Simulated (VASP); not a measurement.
# SbAs2 (R-3m) in VASP: a series of runs, part 2 of 2

VASP 6.6.1.

### 4 Atomic charges, MS2 (volume scaled by 1.25)

Input file INCAR:

```
SYSTEM = SbAs2
  PREC = Accurate
  ENCUT = 520
  EDIFF = 1E-6
  ISMEAR = 0
  SIGMA = 0.01
  LREAL = .FALSE.
  LASPH = .TRUE.
  NELM = 100
  ALGO = Normal
  ISIF = 2
  LWAVE = .FALSE.
  LCHARG = .FALSE.
  METAGGA = MS2
  LMIXTAU = .TRUE.
  LORBIT = 11
```

Input file SbAs2.cif:

```cif
data_SbAs2
_cell_length_a 4.75695299
_cell_length_b 4.75695299
_cell_length_c 14.22310008
_cell_angle_alpha 90.00000000
_cell_angle_beta 90.00000000
_cell_angle_gamma 120.00000000
_space_group_name_H-M_alt 'R-3m'
_space_group_name_Hall '-R 3 2"'
_space_group_IT_number 166
loop_
_space_group_symop_operation_xyz
'x,y,z'
'-x,-y,-z'
'-y,x-y,z'
'y,-x+y,-z'
'-x+y,-x,z'
'x-y,x,-z'
'y,x,-z'
'-y,-x,z'
'x-y,-y,-z'
'-x+y,y,z'
'-x,-x+y,-z'
'x,x-y,z'
'x+2/3,y+1/3,z+1/3'
'-x+2/3,-y+1/3,-z+1/3'
'-y+2/3,x-y+1/3,z+1/3'
'y+2/3,-x+y+1/3,-z+1/3'
'-x+y+2/3,-x+1/3,z+1/3'
'x-y+2/3,x+1/3,-z+1/3'
'y+2/3,x+1/3,-z+1/3'
'-y+2/3,-x+1/3,z+1/3'
'x-y+2/3,-y+1/3,-z+1/3'
'-x+y+2/3,y+1/3,z+1/3'
'-x+2/3,-x+y+1/3,-z+1/3'
'x+2/3,x-y+1/3,z+1/3'
'x+1/3,y+2/3,z+2/3'
'-x+1/3,-y+2/3,-z+2/3'
'-y+1/3,x-y+2/3,z+2/3'
'y+1/3,-x+y+2/3,-z+2/3'
'-x+y+1/3,-x+2/3,z+2/3'
'x-y+1/3,x+2/3,-z+2/3'
'y+1/3,x+2/3,-z+2/3'
'-y+1/3,-x+2/3,z+2/3'
'x-y+1/3,-y+2/3,-z+2/3'
'-x+y+1/3,y+2/3,z+2/3'
'-x+1/3,-x+y+2/3,-z+2/3'
'x+1/3,x-y+2/3,z+2/3'
loop_
_atom_site_label
_atom_site_type_symbol
_atom_site_symmetry_multiplicity
_atom_site_Wyckoff_symbol
_atom_site_fract_x
_atom_site_fract_y
_atom_site_fract_z
_atom_site_occupancy
Sb1 Sb 3 a 0.0000000000 0.0000000000 0.0000000000 1
As1 As 6 c 0.6666666667 0.3333333333 0.0493794633 1
```

Input file KPOINTS:

```
regular mesh
0
G
  7 7 2
  0 0 0
```

Input file POSCAR:

```
Sb As
 1.0000000000000000
     4.7569529900000003    0.0000000000000000    0.0000000000000000
    -2.3784764949999992    4.1196421339483429    0.0000000000000000
     0.0000000000000000    0.0000000000000000   14.2231000800000000
 Sb  As 
   3   6
Cartesian
  0.0000000000000000  0.0000000000000000  0.0000000000000000
  2.3784764950000006  1.3732140446494476  4.7410333599999994
  0.0000000000000007  2.7464280892988953  9.4820667199999988
  2.3784764952378477  1.3732140445121261  0.7023290484125871
 -0.0000000002378471  2.7464280894362170 13.5207710315874134
  0.0000000002378480  2.7464280891615735  5.4433624084125869
  4.7569529897621532  0.0000000001373214  4.0387043115874128
 -2.3784764947621517  4.1196421338110216 10.1843957684125854
  2.3784764947621531  1.3732140447867689  8.7797376715874123
```

Potentials or basis: VASP PAW PBE potentials, release 64 (Sb, As).

Started as:

```bash
ase convert -i cif -o vasp SbAs2.cif POSCAR
cat potpaw_PBE.64/Sb/POTCAR potpaw_PBE.64/As/POTCAR > POTCAR
mpirun -np 1 vasp_std > vasp.out
```

OUTCAR:

```text
SYSTEM = SbAs2
   PREC = Accurate
   ENCUT = 520
   EDIFF = 1E-6
   ISMEAR = 0
   LREAL = .FALSE.
   LASPH = .TRUE.
   NELM = 100
   ISIF = 2
   METAGGA = MS2
   LORBIT = 11

 ion  position               nearest neighbor table
   1  0.000  0.000  0.000-   4 2.83   5 2.83   5 2.83   4 2.83   4 2.83   5 2.83
   2  0.667  0.333  0.333-   6 2.83   7 2.83   7 2.83   7 2.83   6 2.83   6 2.83
   3  0.333  0.667  0.667-   9 2.83   8 2.83   8 2.83   8 2.83   9 2.83   9 2.83
   4  0.667  0.333  0.049-   1 2.83   1 2.83   1 2.83
   5  0.333  0.667  0.951-   1 2.83   1 2.83   1 2.83
   6  0.333  0.667  0.383-   2 2.83   2 2.83   2 2.83
   7  1.000  0.000  0.284-   2 2.83   2 2.83   2 2.83
   8  0.000  1.000  0.716-   3 2.83   3 2.83   3 2.83
   9  0.667  0.333  0.617-   3 2.83   3 2.83   3 2.83

  LATTYP: Found a hexagonal cell.
 ALAT       =     4.7569529900
 C/A-ratio  =     2.9899601930

  Lattice vectors:

 A1 = (   4.7569529900,   0.0000000000,   0.0000000000)
 A2 = (  -2.3784764950,   4.1196421339,   0.0000000000)
[... 684 lines left out ...]
  --------------------------------------------------------------------------------------
  -------------------------------------------------------------------------------------
  Total       -4.1585743     -4.1585743     -4.7460127     -0.0000000      0.0000000      0.0000000
  in kB      -23.9041018    -23.9041018    -27.2807848     -0.0000000      0.0000000      0.0000000
  external PRESSURE =     -25.0296628 kB  Pullay stress =       0.0000000 kB

 VOLUME and BASIS-vectors are now :
 -----------------------------------------------------------------------------
  energy-cutoff  :      520.00
  volume of cell :      278.73
      direct lattice vectors                 reciprocal lattice vectors
     4.756952990  0.000000000  0.000000000     0.210218600  0.121369766  0.000000000
    -2.378476495  4.119642134  0.000000000     0.000000000  0.242739531  0.000000000
     0.000000000  0.000000000 14.223100080     0.000000000  0.000000000  0.070308160

 POSITION                                       TOTAL-FORCE (eV/Angst)
 -----------------------------------------------------------------------------------
      0.00000      0.00000      0.00000         0.000000      0.000000      0.000000
      2.37848      1.37321      4.74103         0.000000      0.000000      0.000000
      0.00000      2.74643      9.48207         0.000000      0.000000      0.000000
      2.37848      1.37321      0.70233         0.000000     -0.000000     -0.213379
     -0.00000      2.74643     13.52077        -0.000000      0.000000      0.213379
      0.00000      2.74643      5.44336        -0.000000      0.000000     -0.213379
      4.75695      0.00000      4.03870        -0.000000      0.000000      0.213379
     -2.37848      4.11964     10.18440         0.000000     -0.000000     -0.213379
      2.37848      1.37321      8.77974        -0.000000      0.000000      0.213379
 -----------------------------------------------------------------------------------
    total drift:                               -0.000000     -0.000000     -0.000000

  FREE ENERGIE OF THE ION-ELECTRON SYSTEM (eV)
  ---------------------------------------------------
  free  energy   TOTEN  =       -28.7312255284 eV

  energy  without entropy=      -28.7302627963  energy(sigma->0) =      -28.73074416

 total charge

# of ion       s       p       d       tot
------------------------------------------
    1        1.244   1.070   0.062   2.376
    2        1.244   1.070   0.062   2.376
    3        1.244   1.070   0.062   2.376
    4        1.323   1.274   0.032   2.629
    5        1.323   1.274   0.032   2.629
    6        1.323   1.274   0.032   2.629
    7        1.323   1.274   0.032   2.629
    8        1.323   1.274   0.032   2.629
    9        1.323   1.274   0.032   2.629
--------------------------------------------------
tot         11.671  10.853   0.380  22.904
```

OSZICAR:

```text
N       E                     dE             d eps       ncg     rms          rms(c)
DAV:   1     0.208832014026E+03    0.20883E+03   -0.15389E+04   864   0.126E+03
DAV:   2    -0.290786486627E+02   -0.23791E+03   -0.23301E+03  1059   0.205E+02
DAV:   3    -0.506401618835E+02   -0.21562E+02   -0.20701E+02  1066   0.642E+01
[... 30 lines left out ...]
DAV:  34    -0.287312344180E+02   -0.16296E-05   -0.34629E-06   774   0.169E-02    0.114E-02
DAV:  35    -0.287312245286E+02    0.98894E-05   -0.11621E-05   921   0.261E-02    0.673E-03
DAV:  36    -0.287312270119E+02   -0.24833E-05   -0.34871E-06   791   0.136E-02    0.472E-03
DAV:  37    -0.287312249957E+02    0.20162E-05   -0.81492E-07   432   0.677E-03    0.374E-03
DAV:  38    -0.287312255284E+02   -0.53269E-06   -0.15893E-06   506   0.104E-02
   1 F= -.28731226E+02 E0= -.28730744E+02  d E =-.962732E-03
```

stdout:

```text
POSCAR found type information on POSCAR SbAs
 POSCAR found :  2 types and       9 ions
 scaLAPACK will be used
 -----------------------------------------------------------------------------
[... 28 lines left out ...]
|     a few unoccupied bands to accelerate the convergence of                 |
|     molecular-dynamics runs (even for insulators or semiconductors),        |
|     since the presence of unoccupied bands improves wavefunction            |
|     prediction and helps to suppress 'band-crossings'.                      |
|                                                                             |
 -----------------------------------------------------------------------------
```

Run time: 9.3 min. Hardware: 1 thread of Intel Xeon 6975P-C (Granite Rapids), shared host; peak memory 0.44 GiB.

Results:

```
Free energy                                           : -28.7312 eV
Pressure                                              : -2.5 GPa
Largest force                                         : 0.213 eV/Å
Valence electrons inside the program's atomic spheres : Sb 2.38; As 2.63
```

Forces in eV/Å, atoms in the order of the input:
```
Sb   0.000  0.000  0.000
Sb   0.000  0.000  0.000
Sb   0.000  0.000  0.000
As   0.000  0.000 -0.213
As   0.000  0.000  0.213
As   0.000  0.000 -0.213
As   0.000  0.000  0.213
As   0.000  0.000 -0.213
As   0.000  0.000  0.213
```

Stress tensor (GPa, compression positive):
```
-2.39  0.00  0.00
 0.00 -2.39  0.00
 0.00  0.00 -2.73
```

Caveat: the bands computed are all filled at some k points, so no gap is given; the PAW data sets were made with another functional, which shifts forces and pressure a little. The run has no spin-orbit coupling, so splittings on Sb are missing.

### 5 The reference run

An earlier run on the cell as given: functional PBE; potentials or basis VASP PAW PBE potentials, release 64 (Sb, As); cutoff 520 eV; k mesh 7 × 7 × 7; occupations fermi-dirac, width 0.05 eV; no spin polarisation.

* Pressure: 16.6 GPa
* Largest force: 1.270 eV/Å
* Band gap on the k mesh: none (metal or under the smearing width)

### 6 Overview

| task | level | cell | k mesh | cutoff (eV) | smearing | gap on the mesh (eV) | pressure (GPa) | largest force (eV/Å) |
| --- | --- | --- | --- | --- | --- | --- | --- | --- |
| relaxation of cell and atoms | PBE | relaxed | 7 × 7 × 7 | 600 | gaussian 0.05 eV | none | 0.0 | - |
| relaxation of the atoms | PBEsol | atoms relaxed | 7 × 7 × 7 | 520 | gaussian 0.05 eV | none | 0.1 | - |
| atomic charges | MS2 | volume scaled by 1.25 | 7 × 7 × 2 | 520 | gaussian 0.01 eV | - | -2.5 | 0.21 |
| single point | PBE | as given | 7 × 7 × 7 | 520 | fermi-dirac 0.05 eV | none | 16.6 | 1.27 |

Alike in all rows: potentials or basis VASP PAW PBE potentials, release 64 (Sb, As); no spin polarisation.

Caveats: the PAW data sets were made with another functional, which shifts forces and pressure a little (some runs); the bands computed are all filled at some k points, so no gap is given (some runs); so large a pressure means that the cell lies far from this level's equilibrium, or that cutoff or potentials fall short (some runs); forces of over 1 eV/Å show positions far from the minimum, so gaps and moduli don't describe the material at rest (some runs).

Total energies depend on the potentials used, so only differences within one code and one set of settings carry meaning.

A second look at the settings:

There is a warning in the output of one of the VASP runs behind these results (SbAs2, MS2, 7×7×2 mesh):

```
Your highest band is occupied at some k-points! Unless you are
performing a calculation for an insulator or semiconductor, without
unoccupied bands, you have included TOO FEW BANDS!! Please increase
the parameter NBANDS in file INCAR to ensure that the highest band
is unoccupied at all k-points. It is always recommended to include
a few unoccupied bands to accelerate the convergence of
molecular-dynamics runs (even for insulators or semiconductors),
since the presence of unoccupied bands improves wavefunction
prediction and helps to suppress 'band-crossings'.
```

With 27 bands the highest one wasn't always empty. A run without an empty band can't tell whether further states should be occupied, and if they should, its results are off.

So the calculation was run again with this line in the INCAR, and nothing else changed:

```
NBANDS = 38
```

The warning no longer appears.

|  | first run | second run |
| --- | --- | --- |
| energy per atom, σ → 0 (eV) | -3.1923 | -3.1923 |
| pressure (GPa) | -2.50 | -2.50 |
| largest force on an atom (eV/Å) | 0.213 | 0.213 |

Here the values hardly move, which could only be known by checking.

Both runs used VASP 6.6.1, the later one in a build with local bug fixes. The second took 22 min on one core of an Intel Xeon Platinum 8375C, on a shared host.
